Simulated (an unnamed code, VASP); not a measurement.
# Te2W in two plane-wave programs

One calculation is typed for both programs; each brings its own data sets. How far apart do they land? The cell is taken from a series of runs on this material, whose earlier steps may have relaxed, scaled, displaced or heated it; both programs get it as it stands.

Main program and level: unnamed code; plane waves, with VASP 6.6.1 beside it; LDA.

## 1. The starting structure

The cell holds 3 atoms: 1 W and 2 Te. Cell: a = 3.483 Å, b = 3.483 Å, c = 30.424 Å, α = 90.0°, β = 90.0°, γ = 120.0°. Vacuum lies along c.

As a file:

```xyz
3
Lattice="3.4827 0.0000 0.0000 -1.7413 3.0161 0.0000 0.0000 0.0000 30.4240" Properties=species:S:1:pos:R:3
W     0.0000    0.0000   10.0000
Te    0.0000    2.0107   11.8228
Te    1.7413    1.0054    8.1772
```

## 2. VASP: zone-centre phonons, LDA

Second derivatives magnify differences that forces hide, and they need a tight electronic threshold.

Lines of VASP's logs that name or quote its potential files are left out.

INCAR reads:

```
SYSTEM = Te2W
PREC = Accurate
ENCUT = 600
EDIFF = 1E-08
NELM = 120
ISMEAR = 1
SIGMA = 0.2
LREAL = .FALSE.
ALGO = Normal
GGA = CA
NBANDS = 15
LASPH = .TRUE.
LORBIT = 11
LWAVE = .FALSE.
LCHARG = .FALSE.
ISIF = 2
LDIPOL = .TRUE.
IDIPOL = 3
DIPOL = 0.5 0.5 0.329
LVHAR = .TRUE.
IBRION = 8
GGA_COMPAT = .FALSE.
NELMDL = -8
KPAR = 2
```

POSCAR reads:

```
Te2W
1.0
    3.4826735735      0.0000000000      0.0000000000
   -1.7413367867      3.0160837877      0.0000000000
    0.0000000000      0.0000000000     30.4240000000
W Te
1 2
Direct
    0.0000000000      0.0000000000      0.3286878780
    0.3333333333      0.6666666667      0.3886020086
    0.6666666667      0.3333333333      0.2687737474
```

KPOINTS reads:

```
Automatic mesh
0
Gamma
15 15 1
0 0 0
```

PAW data sets: W and Te (LDA family, release 64).

The run is started by

```
mpirun -np 2 vasp_std
```

Numbers of over 12 decimals in the logs are rounded to 6 here.

Output:

```text
[banner, memory and clock lines left out]
running    2 mpi-ranks, on    1 nodes
 distrk:  each k-point on    1 cores,    2 groups
 distr:  one band on    1 cores,    1 groups

 POSCAR found type information on POSCAR W Te
 POSCAR found :  2 types and       3 ions
 LDA part: xc-table for (Slater(with rela. corr.)+CA(PZ))
 , standard interpolation
 POSCAR, INCAR and KPOINTS ok, starting setup
 FFT: planning ... GRIDC
 FFT: planning ... GRID_SOFT
 FFT: planning ... GRID
 WAVECAR not read
 entering main loop
       N       E                     dE             d eps       ncg     rms          rms(c)
DAV:   1     0.124921841846E+03    0.12492E+03   -0.55853E+03   810   0.914E+02
DAV:   2    -0.704062821230E+01   -0.13196E+03   -0.12431E+03  1391   0.144E+02
DAV:   3    -0.216655328499E+02   -0.14625E+02   -0.14437E+02  1160   0.586E+01
DAV:   4    -0.220917676514E+02   -0.42623E+00   -0.42417E+00  1046   0.132E+01
DAV:   5    -0.221060381135E+02   -0.14270E-01   -0.14269E-01  1313   0.231E+00
DAV:   6    -0.221061976378E+02   -0.15952E-03   -0.15952E-03  1101   0.213E-01
DAV:   7    -0.221062020556E+02   -0.44179E-05   -0.44178E-05  1324   0.330E-02
DAV:   8    -0.221062021406E+02   -0.84942E-07   -0.85117E-07  1125   0.351E-03    0.195E+01
DAV:   9    -0.215824436426E+02    0.52376E+00   -0.15370E+00  1022   0.702E+00    0.890E+00
DAV:  10    -0.215202141439E+02    0.62229E-01   -0.14414E+00  1027   0.717E+00    0.382E+00
DAV:  11    -0.213703435116E+02    0.14987E+00   -0.32841E-01   964   0.391E+00    0.910E-01
DAV:  12    -0.213698159217E+02    0.52759E-03   -0.62308E-02  1055   0.143E+00    0.437E-01
DAV:  13    -0.213683493262E+02    0.14666E-02   -0.57537E-03  1034   0.517E-01    0.150E-01
DAV:  14    -0.213684892204E+02   -0.13989E-03   -0.56484E-04  1041   0.159E-01    0.141E-01
[...]
DAV:  24    -0.213694641479E+02   -0.39049E-05   -0.65134E-08   911   0.747E-04    0.117E-03
DAV:  25    -0.213694655379E+02   -0.13899E-05   -0.69581E-08  1020   0.126E-03    0.150E-03
DAV:  26    -0.213694664272E+02   -0.88932E-06   -0.95735E-09   853   0.471E-04    0.527E-04
DAV:  27    -0.213694668748E+02   -0.44762E-06   -0.35232E-09   794   0.256E-04    0.305E-04
DAV:  28    -0.213694669830E+02   -0.10819E-06   -0.10066E-09   832   0.262E-04    0.163E-04
DAV:  29    -0.213694671006E+02   -0.11760E-06   -0.22320E-09   680   0.255E-04    0.886E-05
DAV:  30    -0.213694671294E+02   -0.28832E-07    0.46417E-10   797   0.134E-04    0.120E-04
DAV:  31    -0.213694671342E+02   -0.47561E-08    0.83302E-10   657   0.438E-05
   1 F= -.21369467E+02 E0= -.21370053E+02  d E =0.175662E-02
 Linear response reoptimize wavefunctions to high precision
DAV:   1    -0.213694671417E+02   -0.75165E-08    0.82159E-10   678   0.450E-05
DAV:   2    -0.213694671418E+02   -0.56389E-10    0.88785E-10   720   0.187E-05
 Linear response DOF=           4
 Linear response progress:
  Degree of freedom:   1/  4
       N       E                     dE             d eps       ncg     rms          rms(c)
RMM:   1    -0.119150489684E+00   -0.11915E+00   -0.97837E-02  3159   0.173E+00
RMM:   2    -0.117051048238E+00    0.20994E-02   -0.25360E-03  2952   0.259E-01    0.105E-01
RMM:   3    -0.116809278274E+00    0.24177E-03   -0.15848E-04  3096   0.683E-02    0.594E-02
RMM:   4    -0.116794773962E+00    0.14504E-04   -0.16922E-04  3037   0.744E-02    0.803E-03
RMM:   5    -0.116816921359E+00   -0.22147E-04   -0.24377E-06  3340   0.104E-02    0.287E-03
RMM:   6    -0.116822856778E+00   -0.59354E-05   -0.17805E-07  3397   0.246E-03    0.958E-04
RMM:   7    -0.116822808587E+00    0.48191E-07    0.50594E-08  3400   0.915E-04    0.414E-04
RMM:   8    -0.116821639302E+00    0.11693E-05    0.83396E-08  3548   0.281E-04    0.133E-04
RMM:   9    -0.116821333924E+00    0.30538E-06    0.10488E-08  3492   0.103E-04    0.406E-05
RMM:  10    -0.116821371448E+00   -0.37524E-07    0.63193E-09  3590   0.332E-05    0.989E-06
RMM:  11    -0.116821401889E+00   -0.30441E-07   -0.90669E-10  3581   0.109E-05    0.299E-06
RMM:  12    -0.116821409666E+00   -0.77767E-08   -0.17755E-09  3416   0.428E-06    0.161E-06
 first order change of Fermi-energy   0.88584E-04
 force on displaced ion       1 direction 1 :  -8.782   0.000   0.000
 Linear response progress:
  Degree of freedom:   2/  4
       N       E                     dE             d eps       ncg     rms          rms(c)
RMM:   1    -0.174854203062E+00   -0.17485E+00   -0.15022E-01  1837   0.213E+00
RMM:   2    -0.152691349179E+00    0.22163E-01   -0.90561E-03  1373   0.535E-01    0.307E-01
RMM:   3    -0.148717855757E+00    0.39735E-02   -0.16088E-02  1409   0.409E-01    0.131E-01
RMM:   4    -0.147375025704E+00    0.13428E-02   -0.17096E-03  1281   0.159E-01    0.641E-02
RMM:   5    -0.147511659877E+00   -0.13663E-03   -0.19470E-04  1334   0.646E-02    0.375E-02
RMM:   6    -0.147687743999E+00   -0.17608E-03   -0.43688E-05  1381   0.320E-02    0.105E-02
RMM:   7    -0.147709617919E+00   -0.21874E-04   -0.23683E-06  1376   0.714E-03    0.293E-03
RMM:   8    -0.147734153232E+00   -0.24535E-04   -0.14710E-06  1403   0.424E-03    0.177E-03
RMM:   9    -0.147753145709E+00   -0.18992E-04   -0.82909E-07  1384   0.294E-03    0.123E-03
RMM:  10    -0.147770102676E+00   -0.16957E-04   -0.90190E-07  1356   0.273E-03    0.674E-04
RMM:  11    -0.147782203812E+00   -0.12101E-04   -0.57131E-07  1445   0.198E-03    0.341E-04
RMM:  12    -0.147787976453E+00   -0.57726E-05   -0.62647E-07  1504   0.177E-03    0.257E-04
RMM:  13    -0.147787299529E+00    0.67692E-06    0.26178E-07  1502   0.741E-04    0.201E-04
RMM:  14    -0.147785756141E+00    0.15434E-05    0.23065E-07  1493   0.718E-04    0.564E-05
RMM:  15    -0.147785047254E+00    0.70889E-06    0.40932E-07  1501   0.239E-04    0.343E-05
RMM:  16    -0.147783768618E+00    0.12786E-05    0.23563E-07  1501   0.247E-04    0.158E-05
RMM:  17    -0.147783378995E+00    0.38962E-06    0.16288E-07  1469   0.750E-05    0.680E-06
RMM:  18    -0.147783133337E+00    0.24566E-06    0.66097E-08  1479   0.401E-05    0.351E-06
RMM:  19    -0.147783142822E+00   -0.94852E-08    0.35490E-08  1422   0.174E-05    0.165E-06
 first order change of Fermi-energy   0.54121E-01
 force on displaced ion       1 direction 3 :  -0.000   0.000 -15.515
 Linear response progress:
  Degree of freedom:   3/  4
       N       E                     dE             d eps       ncg     rms          rms(c)
RMM:   1    -0.384366183190E-01   -0.38437E-01    0.18792E-02  8050   0.104E+00
RMM:   2    -0.379925631077E-01    0.44406E-03   -0.14569E-03  5620   0.255E-01    0.708E-02
RMM:   3    -0.379960888866E-01   -0.35258E-05   -0.91407E-05  5640   0.572E-02    0.410E-02
RMM:   4    -0.379986940005E-01   -0.26051E-05   -0.18825E-05  5782   0.223E-02    0.138E-02
RMM:   5    -0.379983401742E-01    0.35383E-06   -0.23844E-06  6049   0.695E-03    0.251E-03
RMM:   6    -0.379887669343E-01    0.95732E-05   -0.83471E-08  5859   0.330E-03    0.592E-04
RMM:   7    -0.379884393808E-01    0.32755E-06   -0.54744E-08  6275   0.596E-04    0.471E-04
RMM:   8    -0.379882378847E-01    0.20150E-06    0.11052E-08  6193   0.198E-04    0.174E-04
RMM:   9    -0.379881719158E-01    0.65969E-07    0.28370E-08  6091   0.862E-05    0.491E-05
RMM:  10    -0.379881435584E-01    0.28357E-07    0.74994E-09  6406   0.276E-05    0.210E-05
RMM:  11    -0.379881303154E-01    0.13243E-07   -0.52315E-09  6189   0.966E-06    0.875E-06
RMM:  12    -0.379881226051E-01    0.77103E-08   -0.40314E-09  6083   0.458E-06    0.145E-06
 first order change of Fermi-energy   0.13170E-03
 force on displaced ion       2 direction 1 :  -5.514   0.001  -0.000
 Linear response progress:
  Degree of freedom:   4/  4
       N       E                     dE             d eps       ncg     rms          rms(c)
RMM:   1    -0.126776918153E+00   -0.12678E+00   -0.66566E-02  2349   0.167E+00
RMM:   2    -0.880317793440E-01    0.38745E-01   -0.97538E-03  1377   0.642E-01    0.291E-01
RMM:   3    -0.830843711546E-01    0.49474E-02   -0.22736E-02  1516   0.495E-01    0.226E-01
RMM:   4    -0.811487787163E-01    0.19356E-02   -0.17834E-03  1317   0.175E-01    0.118E-01
RMM:   5    -0.811674846724E-01   -0.18706E-04   -0.25566E-04  1348   0.721E-02    0.466E-02
RMM:   6    -0.812507349011E-01   -0.83250E-04   -0.45365E-05  1402   0.304E-02    0.201E-02
RMM:   7    -0.813010750789E-01   -0.50340E-04   -0.92124E-06  1390   0.136E-02    0.115E-02
RMM:   8    -0.813772456685E-01   -0.76171E-04   -0.37316E-06  1395   0.818E-03    0.315E-03
RMM:   9    -0.813910436539E-01   -0.13798E-04   -0.48254E-07  1419   0.307E-03    0.172E-03
RMM:  10    -0.814642548230E-01   -0.73211E-04   -0.31278E-06  1414   0.553E-03    0.120E-03
RMM:  11    -0.814706894506E-01   -0.64346E-05   -0.20945E-07  1427   0.130E-03    0.871E-04
RMM:  12    -0.814885819731E-01   -0.17893E-04   -0.58116E-07  1440   0.193E-03    0.431E-04
RMM:  13    -0.814924480991E-01   -0.38661E-05   -0.38094E-07  1504   0.773E-04    0.274E-04
RMM:  14    -0.814944588839E-01   -0.20108E-05   -0.10908E-06  1543   0.151E-03    0.160E-04
[...]
RMM:  20    -0.814900096797E-01    0.23422E-07   -0.14975E-08  1430   0.227E-05    0.741E-06
RMM:  21    -0.814900594225E-01   -0.49743E-07    0.16659E-08  1438   0.104E-05    0.553E-06
RMM:  22    -0.814901133273E-01   -0.53905E-07   -0.13079E-09  1294   0.623E-06    0.121E-06
RMM:  23    -0.814901996247E-01   -0.86297E-07    0.67210E-09  1270   0.421E-06    0.188E-06
RMM:  24    -0.814902947483E-01   -0.95124E-07    0.41520E-09  1186   0.327E-06    0.592E-07
RMM:  25    -0.814903297353E-01   -0.34987E-07    0.18790E-09  1157   0.281E-06    0.313E-07
RMM:  26    -0.814903400941E-01   -0.10359E-07    0.16515E-09   916   0.195E-06    0.211E-07
RMM:  27    -0.814903435914E-01   -0.34973E-08    0.40103E-10   887   0.190E-06    0.218E-07
 first order change of Fermi-energy  -0.16658E+00
 force on displaced ion       2 direction 3 :   0.000  -0.000 -12.928
 Linear response finished
```

OUTCAR, selected parts (step 2):

```text
ion  position               nearest neighbor table
   1  0.000  0.000  0.329-   3 2.71   2 2.71   3 2.71   2 2.71   3 2.71   2 2.71
   2  0.333  0.667  0.389-   1 2.71   1 2.71   1 2.71
   3  0.667  0.333  0.269-   1 2.71   1 2.71   1 2.71

  LATTYP: Found a hexagonal cell.
 ALAT       =     3.4826735735
 C/A-ratio  =     8.7358172846

 Subroutine GETGRP returns: Found 12 space group operations
 (whereof  6 operations were pure point group operations)

The static configuration has the point symmetry C_3v.
 The point group associated with its full space group is D_3d.

 Found     27 irreducible k-points:

   k-points           NKPTS =     27   k-points in BZ     NKDIM =     27   number of bands    NBANDS=     15

   dimension x,y,z NGX =    28 NGY =   28 NGZ =  250
   dimension x,y,z NGXF=    56 NGYF=   56 NGZF=  500

   ENCUT  =  600.0 eV  44.10 Ry    6.64 a.u.   6.96  6.96 60.76*2*pi/ulx,y,z

   NELECT =      18.0000    total number of electrons

 k-points in reciprocal lattice and weights: Automatic mesh
   0.00000000  0.00000000  0.00000000       0.004
   0.06666667  0.00000000  0.00000000       0.027
   0.13333333  0.00000000  0.00000000       0.027
   0.20000000  0.00000000  0.00000000       0.027
   0.26666667  0.00000000  0.00000000       0.027
   0.33333333  0.00000000  0.00000000       0.027
   0.40000000  0.00000000  0.00000000       0.027
   0.46666667 -0.00000000  0.00000000       0.027
   0.06666667  0.06666667  0.00000000       0.027
[...]
0.33333333  0.26666667  0.00000000       0.053
   0.33333333  0.33333333  0.00000000       0.009

 dipolmoment           0.000000      0.000000      0.000000 electrons x Angstroem

 average (electrostatic) potential at core
       1 -48.0020       2 -97.1298       3 -97.1298

  Total       -1.2089591     -1.2089591     -0.0379441     -0.0000000      0.0000000     -0.0000000
  in kB       -6.0610754     -6.0610754     -0.1902315     -0.0000000      0.0000000     -0.0000000
  external PRESSURE =      -4.1041275 kB  Pullay stress =       0.0000000 kB

  energy-cutoff  :      600.00
  volume of cell :      319.57
      direct lattice vectors                 reciprocal lattice vectors
     3.482673574  0.000000000  0.000000000     0.287135725  0.165777888  0.000000000
    -1.741336787  3.016083788  0.000000000     0.000000000  0.331555776  0.000000000
     0.000000000  0.000000000 30.424000000     0.000000000  0.000000000  0.032868788

 POSITION                                       TOTAL-FORCE (eV/Angst)
 -----------------------------------------------------------------------------------
      0.00000      0.00000     10.00000         0.000000      0.000000     -0.000000
     -0.00000      2.01072     11.82283        -0.000000      0.000000     -0.008966
      1.74134      1.00536      8.17717         0.000000      0.000000      0.008966
 -----------------------------------------------------------------------------------
    total drift:                                0.000000     -0.000000      0.000005

 Eigenvectors and eigenvalues of the dynamical matrix
 ----------------------------------------------------

   1 f  =    6.728905 THz    42.278956 2PiTHz  224.452106 cm-1    27.828502 meV
             X         Y         Z           dx          dy          dz
      0.000000  0.000000 10.000000     0.000000   -0.000000   -0.680534
     -0.000000  2.010723 11.822828     0.000000   -0.000000    0.518109
      1.741337  1.005361  8.177172    -0.000000    0.000000    0.518109

   2 f  =    5.050885 THz    31.735645 2PiTHz  168.479381 cm-1    20.888772 meV
             X         Y         Z           dx          dy          dz
      0.000000  0.000000 10.000000     0.000000   -0.000000   -0.000000
     -0.000000  2.010723 11.822828    -0.000000    0.000000    0.707107
      1.741337  1.005361  8.177172    -0.000000    0.000000   -0.707107

   3 f  =    4.482071 THz    28.161680 2PiTHz  149.505779 cm-1    18.536346 meV
             X         Y         Z           dx          dy          dz
      0.000000  0.000000 10.000000     0.686533    0.331352    0.000000
     -0.000000  2.010723 11.822828    -0.412152   -0.198923   -0.000000
      1.741337  1.005361  8.177172    -0.412152   -0.198923    0.000000

   4 f  =    4.482071 THz    28.161680 2PiTHz  149.505779 cm-1    18.536346 meV
             X         Y         Z           dx          dy          dz
      0.000000  0.000000 10.000000    -0.331352    0.686533    0.000000
     -0.000000  2.010723 11.822828     0.198923   -0.412152    0.000000
      1.741337  1.005361  8.177172     0.198923   -0.412152   -0.000000

   5 f  =    3.564730 THz    22.397862 2PiTHz  118.906606 cm-1    14.742534 meV
             X         Y         Z           dx          dy          dz
      0.000000  0.000000 10.000000    -0.000000   -0.000000    0.000000
     -0.000000  2.010723 11.822828     0.636815    0.307354   -0.000000
      1.741337  1.005361  8.177172    -0.636815   -0.307354    0.000000

   6 f  =    3.564730 THz    22.397862 2PiTHz  118.906606 cm-1    14.742534 meV
             X         Y         Z           dx          dy          dz
      0.000000  0.000000 10.000000    -0.000000    0.000000   -0.000000
     -0.000000  2.010723 11.822828     0.307354   -0.636815   -0.000000
      1.741337  1.005361  8.177172    -0.307354    0.636815    0.000000

   7 f/i=    0.000605 THz     0.003804 2PiTHz    0.020195 cm-1     0.002504 meV
             X         Y         Z           dx          dy          dz
      0.000000  0.000000 10.000000    -0.647000   -0.016403    0.000000
     -0.000000  2.010723 11.822828    -0.538864   -0.013662    0.000000
      1.741337  1.005361  8.177172    -0.538864   -0.013662    0.000000

   8 f/i=    0.000605 THz     0.003804 2PiTHz    0.020195 cm-1     0.002504 meV
             X         Y         Z           dx          dy          dz
      0.000000  0.000000 10.000000    -0.016403    0.647000   -0.000000
     -0.000000  2.010723 11.822828    -0.013662    0.538864   -0.000000
      1.741337  1.005361  8.177172    -0.013662    0.538864   -0.000000

   9 f/i=    0.801296 THz     5.034694 2PiTHz   26.728374 cm-1     3.313895 meV
             X         Y         Z           dx          dy          dz
      0.000000  0.000000 10.000000     0.000000    0.000000    0.732717
     -0.000000  2.010723 11.822828     0.000000    0.000000    0.481210
      1.741337  1.005361  8.177172     0.000000    0.000000    0.481210

 ELASTIC MODULI CONTR FROM IONIC RELAXATION (kBar)
 Direction    XX          YY          ZZ          XY          YZ          ZX
 --------------------------------------------------------------------------------
 XX        -134.7746    -80.1518   -217.5667     -0.0000     76.9050      0.0000
 YY         -80.1518   -134.7746   -217.5667     -0.0000    -76.9050     -0.0000
 ZZ        -217.5667   -217.5667   -440.4789     -0.0000      0.0000      0.0000
 XY          -0.0000     -0.0000     -0.0000    -27.3114     -0.0000     70.8320
 YZ          76.9050    -76.9050      0.0000     -0.0000   -216.5536     -0.0000
 ZX           0.0000     -0.0000      0.0000     70.8320     -0.0000   -183.7026
 --------------------------------------------------------------------------------

 vacuum level on the upper side and lower side of the slab         2.828         2.828
```

This run has no spin polarisation, so a moment on W, if there is one, isn't seen. Energies printed during the response cycles are not total energies of the cell. The data set W keeps the semicore shell frozen, which is cheaper and a little less accurate.

## Correction: the dipole correction in a response run

The input of VASP's phonon run in step 2 combines linear response (IBRION = 8) with the dipole correction (LDIPOL). VASP doesn't warn of that, but in this version the combination can spoil the modes that move atoms along the normal. The modes show it: a free slab can be moved in any direction at no cost, so three of them must be zero, yet only two lie within 10 cm⁻¹ of zero.

The rerun leaves the dipole correction out. Changes to INCAR:

```diff
-LDIPOL = .TRUE.
-IDIPOL = 3
-DIPOL = 0.5 0.5 0.329
-LVHAR = .TRUE.
-KPAR = 2
+KPAR = 8
```

KPAR shares the k points among the ranks. The runs side by side:

| run | LDIPOL |
| --- | --- |
| first run | on |
| rerun | off |
| finite displacements | on |

The modes in cm⁻¹, with imaginary ones negative and each column sorted, so that a row need not be the same vibration throughout:

| no. | first run | rerun | finite displacements |
| --- | --- | --- | --- |
| 1 | -26.7 | -0.1 | 0.0 |
| 2 | 0.0 | 0.0 | 0.0 |
| 3 | 0.0 | 0.0 | 0.0 |
| 4 | 118.9 | 118.9 | 118.9 |
| 5 | 118.9 | 118.9 | 118.9 |
| 6 | 149.5 | 149.5 | 149.5 |
| 7 | 149.5 | 149.5 | 149.5 |
| 8 | 168.5 | 168.4 | 168.4 |
| 9 | 224.5 | 218.1 | 218.1 |

Finite displacements (IBRION = 6) are an independent check, and do work with the dipole correction. Row by row, the rerun and that check differ by at most 0.1 cm⁻¹. The first run was on 2 MPI ranks of Intel Xeon 6975P-C (Granite Rapids), shared host. The new runs used another build of VASP 6.6.1, on 8 MPI ranks of AMD EPYC (Zen 4) in a virtual machine, shared host.

Row by row, the first run and the rerun differ most at no. 1 (-26.7 against -0.1 cm⁻¹) and no. 9 (224.5 against 218.1 cm⁻¹). The new values replace the first ones. The other numbers above are still those of the first settings.

(Part 1 of 2 ends here.)

[Lines on the potential files, build, host, timing and source positions are cut from VASP's logs without a mark.]

[Logs are printed without paths, hosts, clocks, repeated set-up lines and the standing remarks that a program may print on its own settings, such as how far it seeks lower states.]

[Hosts, paths, dates, database ids (printed as entryN), source tags and the programs' standing remarks are cut or masked in the printed files.]

[VASP runs that did not converge can be left out without a line of their own.]
